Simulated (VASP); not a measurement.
Write the native input for VASP 6.6.1 that does the following.

```yaml
Task: single point
Functional: PBE
Potentials_or_basis: VASP PAW PBE potentials, release 64 (Pt, B)
Cutoff: 520 eV
k_mesh: 3 × 3 × 3
Occupations: fermi-dirac, width 1 eV
Spin: no spin polarisation
Dipole_correction: no
Further_INCAR_settings: LREAL = Auto; ALGO = Normal; EDIFF = 1e-07; NBANDS = 96
```

The structure of BPt16 (a cell with a defect) lies in POSCAR:

```
BPt16
1.0
   -4.0729267900      4.0729267900      4.0729267900
    4.0729267900     -4.0729267900      4.0729267900
    4.0729267900      4.0729267900     -4.0729267900
Pt B
16 1
Direct
   -0.0115091683     -0.0078642464     -0.0081409516
    0.0110059675      0.2669087995      0.7615780150
   -0.0189708787      0.5031715780      0.5028995378
    0.0109249447      0.7621859317      0.2669765640
    0.2469889718     -0.0019994221      0.7395704994
    0.2485172340      0.2583653118      0.5026040500
    0.2480678029      0.5029488880      0.2577571496
    0.2472580657      0.7399402580     -0.0022179382
    0.4981702605      0.0139170191      0.5027335637
    0.4612146490      0.2052646765      0.2048456903
    0.4981960405      0.5030019211      0.0134532249
    0.4938532175      0.7472288742      0.7469254069
    0.7519510313      0.0078937093      0.2434188119
    0.7517402492      0.2433860344      0.0075340171
    0.7594228081      0.5025625565      0.8029832522
    0.7586003037      0.8026560919      0.5021180359
    0.6569477278      0.5047811085      0.5049271951
```

One way to write it, as run:

INCAR

```
ALGO     = Normal         # electronic algorithm
EDIFF    = 1E-7           # SCF threshold, eV
ENCUT    = 520            # plane-wave cutoff, eV
GGA      = PE             # functional
ISIF     = 2              # what is computed and relaxed
ISMEAR   = -1             # smearing method
LASPH    = True           # aspherical terms in the spheres
LCHARG   = True           # write CHGCAR
LELF     = True           # ELF
LREAL    = Auto         
LVHAR    = True         
LWAVE    = False          # write WAVECAR
NBANDS   = 96             # bands
NELM     = 100            # most SCF steps
PREC     = Accurate       # precision mode
SIGMA    = 1.0            # smearing width, eV
```

KPOINTS

```
k-points
0
Gamma
  3 3 3
```

Potentials or basis: VASP PAW PBE potentials, release 64 (Pt, B).

The run is started by

```bash
$ cat potpaw_PBE.64/Pt/POTCAR potpaw_PBE.64/B/POTCAR > POTCAR
$ mpirun -np 1 vasp_std > vasp.out
```

Results of the run:

```yaml
Pressure: 7.7 GPa
Largest_force: 0.064 eV/Å
```

Caveat: the k points lie up to 0.36 Å⁻¹ apart.

It took 20 min on 1 thread of Intel(R) Xeon(R) Platinum 8375C CPU @ 2.90GHz (Ice Lake) (shared host), peak memory 0.52 GiB.

Checking the settings:

There is a warning in the output of the VASP run above:

```
Your highest band is occupied at some k-points! Unless you are
performing a calculation for an insulator or semiconductor, without
unoccupied bands, you have included TOO FEW BANDS!! Please increase
the parameter NBANDS in file INCAR to ensure that the highest band
is unoccupied at all k-points. It is always recommended to include
a few unoccupied bands to accelerate the convergence of
molecular-dynamics runs (even for insulators or semiconductors),
since the presence of unoccupied bands improves wavefunction
prediction and helps to suppress 'band-crossings'.
```

With 96 bands the highest one wasn't always empty. A run without an empty band can't tell whether further states should be occupied, and if they should, its results are off.

So the calculation was run again with this line in the INCAR, and nothing else changed:

```
NBANDS = 135
```

The warning no longer appears.

|  | first run | second run |
| --- | --- | --- |
| energy per atom, σ → 0 (eV) | -6.2713 | -6.2543 |
| pressure (GPa) | 7.71 | 8.09 |
| largest force on an atom (eV/Å) | 0.064 | 0.075 |

With the change the energy per atom rises by 0.0170 eV and the pressure rises by 0.38 GPa. As far as this setting goes, the second run's values are the better ones. The other settings and the input cell are as before, and weren't tested.

Both runs used VASP 6.6.1, the later one in a build with local bug fixes that don't change this comparison. The second took 12 min on one core of an Intel Xeon 6975P-C, on a shared host.
